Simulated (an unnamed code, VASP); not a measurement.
# Cross-check of GaP between VASP and the unnamed code, part 2 of 2

Aim: how closely do two programs agree when they are given the same cell, functional and k mesh?

VASP 6.6.1 and the unnamed code.

So far: Set-up; VASP: G0W0 gap, PBE.

## 3. The unnamed code: G0W0 gap, PBE

Level of this step: the unnamed code beside VASP: G0W0 on Kohn-Sham DFT, plane waves, PBE, G0W0 (unnamed code).

The unnamed code runs on its default PAW (the set named soft_2) files.

The same cell, functional and mesh now go to the unnamed code, which takes its cutoff from its data sets.

File input.yaml:

```yaml
crystal:
  lattice:
    - [0.0, 2.72525, 2.72525]
    - [2.72525, 0.0, 2.72525]
    - [2.72525, 2.72525, 0.0]
  atoms:
    - { symbol: Ga, position: [0.0, 0.0, 0.0] }
    - { symbol: P, position: [0.75, 0.75, 0.75] }
hamiltonian:
  xc: pbe
  pseudopotentials: { kind: paw }
kpoints:
  mp_grid: { grid: [4, 4, 4] }
scf:
  occupations: { method: fixed }
gw:
  n_empty_bands: 95
  ecut_chi: 200.0
  qp_bands: [v2, c2]
  qp_kpoints: band_edges
  screening: { model: contour_deformation }
```

On the command line:

```sh
$ dft run input.yaml --threads 4 --pin off --max-ram 9216MiB --backend cpu --events-out ev --progress --plain --runs-dir out
```

Numbers of over 12 decimals in the logs are rounded to 6 here.

Output:

```text
Engine: dft, aarch64-unknown-linux-gnu
Pseudopotentials: kind: paw
Pseudopotential: Ga, paw, valence charge 13, recommended cutoff 420 eV (normal), Ga.paw
Pseudopotential: P, paw, valence charge 5, recommended cutoff 420 eV (normal), P.paw
Functional definition: PBE
  parameter kappa = 0.804
  parameter beta = 0.066725
  exchange = pbe_x(kappa = kappa, mu = beta*pi^2/3)
  correlation = pbe_c(beta = beta)
Crystal: 2 atoms, lattice volume = 40.481 Å³
Basis set: ecut = 420 eV, 749 PW (Γ)
Bands: 13, of which v1, the nominal top of the filled ones, is band 9 counted from 1 (8 counted from 0)
Symmetry: 24 space group operations
Space group: F-43m (ITA 216), of the structure as read, at distance tolerance 3.4e-5 Å
k-points: 8 of 64 (time reversal used)
Non-local potential: Ga, projectors of the file, l = 0: 2, l = 1: 2, l = 2: 3, l = 3: 1
Non-local potential: P, projectors of the file, l = 0: 2, l = 1: 2, l = 2: 2
PAW form: soft (Blöchl's): semilocal exchange-correlation on the pseudo side does not see the compensation charge
PAW one-centre angular grid: Ga, 590 points (default); XC on 64 Gauss nodes
PAW one-centre angular grid: P, 110 points (default); XC on 64 Gauss nodes
Initial density: superposition of atomic densities (neutral atoms: chi_scale 0, normalization atom), corrected by the library's trained network
Initial wavefunctions: pseudopotential atomic-orbital guess
Functional: x = pbe(κ = 0.804, μ = 0.219515), c = pbe(β = 0.066725)
SCF iter   1: F=—  HF=-4539.409018 eV  |F-HF|=—  |Δ(HF+E_count)|=         —  Δρ=1.82e-3  dr2=8.19e-4  ethr=1.77e-3  ⟨swp⟩=5.0  Hψ=552  notcnv=0  defer=12
preconditioner: auto → none  [insulator: Δε(μ)=1.644 eV  Ē_g=15.445 eV  n_scr=14 (ndim 8)  ℏωp=24.8 eV  f_vac=0.011  ε∞_Penn≈3.6]
SCF iter   2: F=—  HF=-4539.408134 eV  |F-HF|=—  |Δ(HF+E_count)|=   8.84e-4  Δρ=8.37e-4  dr2=1.63e-4  ethr=4.55e-6  ⟨swp⟩=2.9  Hψ=276  notcnv=0  defer=14
SCF iter   3: F=—  HF=-4539.408041 eV  |F-HF|=—  |Δ(HF+E_count)|=   9.32e-5  Δρ=3.03e-4  dr2=1.90e-5  ethr=9.05e-7  ⟨swp⟩=2.0  Hψ=192  notcnv=0  defer=13
SCF iter   4: F=—  HF=-4539.408057 eV  |F-HF|=—  |Δ(HF+E_count)|=   1.58e-5  Δρ=1.28e-4  dr2=3.40e-6  ethr=1.05e-7  ⟨swp⟩=2.5  Hψ=135  notcnv=0  defer=9
SCF iter   5: F=—  HF=-4539.408063 eV  |F-HF|=—  |Δ(HF+E_count)|=   5.75e-6  Δρ=2.97e-5  dr2=1.93e-7  ethr=1.89e-8  ⟨swp⟩=2.9  Hψ=175  notcnv=0  defer=10
SCF iter   6: F=-4539.408063 eV  HF=-4539.408063 eV  |F-HF|=3.76e-9  |Δ(HF+E_count)|=   8.56e-8  Δρ=9.87e-6  dr2=1.90e-8  ethr=5.56e-10  ⟨swp⟩=6.4  Hψ=528  notcnv=0
SCF 1 converged in 6 iterations: F = -4539.408063 eV  dr2 = 1.90e-8
  greatest PAW one-centre occupation: 0.994 electrons in one spin orbital (limit 2), on the Ga atom at site 0 (counted from 0), in its partial waves of l = 2
NSCF: frozen V_eff on 8 k-points
G₀W₀ screening: q 1/8
G₀W₀ screening: q 2/8 (q-point 5)
G₀W₀ screening: q 3/8 (q-point 6)
G₀W₀ screening: q 4/8 (q-point 2)
G₀W₀ screening: q 5/8 (q-point 4)
G₀W₀ screening: q 6/8 (q-point 8)
G₀W₀ screening: q 7/8 (q-point 3)
G₀W₀ screening: q 8/8 (q-point 7)
G₀W₀ self-energy: k 1/6
G₀W₀ self-energy: k 2/6
G₀W₀ self-energy: k 3/6
G₀W₀ self-energy: k 4/6
G₀W₀ self-energy: k 5/6
G₀W₀ self-energy: k 6/6
NSCF: frozen V_eff on 1 k-points
SCF converged after 6 iterations
Free energy (F): -4539.408063 eV
Harris-Foulkes:  -4539.408063 eV  (|F-HF|=3.76e-9)
Internal energy: -4539.408063 eV  (E = F + TS)
E sigma→0 (E₀):  -4539.408063 eV
Fermi energy:    7.131629 eV
--- Per-component energies (eV) ---
  E_band       = -57.820580
  E_kinetic    = 186.778752
  E_local      = -2201.177235  (includes V_loc(G=0)·N_el)
  E_nonlocal   = 459.085499
  E_hartree    = 1018.098807
  E_xc         = -130.813254
  E_vxc        = -119.085701  (∫ρ·V_xc dr)
  E_paw        = -2558.735583  (= ΣΔE_a)
  E_vpaw       = -419.612512  (= ΣTr[D̂ρ^β])
  E_aug_tail   = -0.000104  (compensation charges beyond the density's cutoff)
  E_ewald      = -1312.644944
  E_smearing   = -0.000000  (= −TS)
  E_closure    = -0.000000  (closes the sum)
  Σ components = -4539.408063   (vs F -4539.408063, Δ=0.00e0)
--- Band table (eV; the first three rows and the last of 8) ---
  k-point 0: bands = [... 5 lower, -5.3690, 7.1316, 7.1316, 7.1316, 8.9509, 10.9864, 10.9864, 10.9864]
  k-point 1: bands = [... 5 lower, -4.5925, 3.2440, 6.4645, 6.4645, 9.2706, 11.8439, 11.8439, 13.4732]
  k-point 2: bands = [... 5 lower, -3.2973, 0.4779, 6.0070, 6.0070, 8.7872, 11.8176, 11.8176, 15.3976]
  k-point 7: bands = [... 5 lower, -2.2986, 0.5580, 3.5434, 3.6948, 11.8190, 11.9815, 13.2063, 13.2586]
--- G₀W₀: contour deformation, 6 samples at zero and on the imaginary axis and 2 off it, 64 q-points, 95 empty bands' worth ---
  eigenvalues of the whole cell's RPA ε∞ on this k-mesh (on a slab, of 1 + 4πα/V) = 18.1164, 18.1164, 18.1164; static W/v taken at q = 0 is 0.055199
  bands read: the sum over 104 bands ends inside a degenerate multiplet in 1 slot, whose members it reads at an even weight; the widest, k=1: bands 104 to 105 (counted from 1) at 1/2 each
  gw.qp_kpoints: band_edges: 6 of 8 stored k-points solved, in 1 pass; an edge of the gap read off the rows below is read off those points alone
    valence top: of the k-points left out ik 5 came nearest to being solved in a further pass, in band 9 (counted from 1, as in the quasiparticle table): it holds the edge there only if its correction is more favourable than any solved in that band by at least 1.209 eV; those differ by 0.112 eV
    conduction bottom: of the k-points left out ik 4 came nearest to being solved in a further pass, in band 10 (counted from 1, as in the quasiparticle table): it holds the edge there only if its correction is more favourable than any solved in that band by at least 0.810 eV; those differ by 0.415 eV
    ik  band        ε_KS         Σx   Σc(E_QP)       V_xc       Z   E_QP_lin       E_QP  E_QP is
     0     8      7.1316   -17.4010     1.5200   -15.3972  0.7643     6.6450     6.6478  root
     0     9      7.1316   -17.4010     1.5200   -15.3972  0.7643     6.6450     6.6478  root
     0    10      8.9509   -10.4869    -4.3915   -15.2509  0.7750     9.3251     9.3234  root
     0    11     10.9864    -7.3573    -4.4237   -12.0189  0.7737    11.2254    11.2242  root
     1     8      6.4645   -16.8948     1.6664   -14.7184  0.7618     5.9510     5.9544  root
     1     9      6.4645   -16.8948     1.6664   -14.7184  0.7618     5.9510     5.9544  root
     1    10      9.2706    -8.9947    -4.2426   -13.5195  0.7778     9.5538     9.5528  root
     1    11     11.8439    -7.3997    -4.6617   -12.3000  0.7597    12.0831    12.0825  root
     2     8      6.0070   -16.7865     1.8506   -14.3988  0.7583     5.4658     5.4699  root
     2     9      6.0070   -16.7865     1.8506   -14.3988  0.7583     5.4658     5.4699  root
     2    10      8.7872    -9.1518    -4.0891   -13.4945  0.7808     9.0415     9.0408  root
     2    11     11.8176    -6.9471    -4.6159   -11.7604  0.7625    12.0158    12.0151  root
     3     8      5.4394   -16.3264     1.9622   -13.8093  0.7547     4.8790     4.8846  root
     3     9      5.4394   -16.3264     1.9622   -13.8093  0.7547     4.8790     4.8846  root
     3    10      9.2883    -7.4163    -4.0348   -11.5859  0.7837     9.4232     9.4230  root
     3    11     10.8362    -7.7763    -4.4833   -12.4258  0.7692    11.0028    11.0025  root
     6     8      4.4358   -16.1292     2.3750   -13.1582  0.7418     3.8327     3.8399  root
     6     9      4.4358   -16.1292     2.3750   -13.1582  0.7418     3.8327     3.8399  root
     6    10      8.7605    -6.7647    -3.8496   -10.5714  0.7914     8.7176     8.7176  root
     6    11      8.9346    -7.7768    -3.9616   -11.8723  0.7839     9.0687     9.0684  root
     7     8      3.5434   -15.8077     2.6098   -12.5791  0.7312     2.9208     2.9247  root
     7     9      3.6948   -15.0892     2.4109   -12.0852  0.7313     3.0944     3.1017  root
     7    10     11.8190    -7.2995    -4.4280   -11.7704  0.7633    11.8619    11.8619  root
     7    11     11.9815    -8.8360    -5.0594   -14.2934  0.7437    12.3790    12.3796  root
```

The job ended after 8.4 s (4 threads of Arm Neoverse V1, shared host; peak memory 0.42 GiB; 30 s of CPU time).

The column dr2 measures how far the density is from self-consistency, as an energy; F and HF (Harris–Foulkes) agree once it is small.

## 4. Differences

Known differences besides the potentials themselves: the two programs' PAW sets differ in cores and partial waves; the cutoff is 420 eV in the unnamed code and 430 eV in VASP; VASP leaves aspherical gradient terms in its spheres out (LASPH is not set), the unnamed code keeps them; the unnamed code integrates over frequency by contour deformation, VASP on a grid of NOMEGA points. Total energies have different zeros and are not compared.

The two programs side by side:

```
                 quantity  unnamed  VASP  difference
G0W0 gap on the mesh (eV)    2.07  2.10       -0.03
    PBE gap under it (eV)    1.63  1.62        0.00
```

## 5. Summary of results

```yaml
difference_in_g0w0_gap_on_the_mesh_g0w0_gap_pbe: -0.030 eV
```

What this shows: The difference in G0W0 gap on the mesh is -0.030 eV (G0W0 gap, PBE), within the 0.15 eV picked in this series as the mark of a large difference. How closely two codes agree says nothing of how well the functional describes the real material.

[Lines on the potential files, build, host, timing and source positions are cut from VASP's logs without a mark.]

[Logs are printed without paths, hosts, clocks, repeated set-up lines and the standing remarks that a program may print on its own settings, such as how far it seeks lower states.]

[Hosts, paths, dates, database ids (printed as entryN), source tags and the programs' standing remarks are cut or masked in the printed files.]
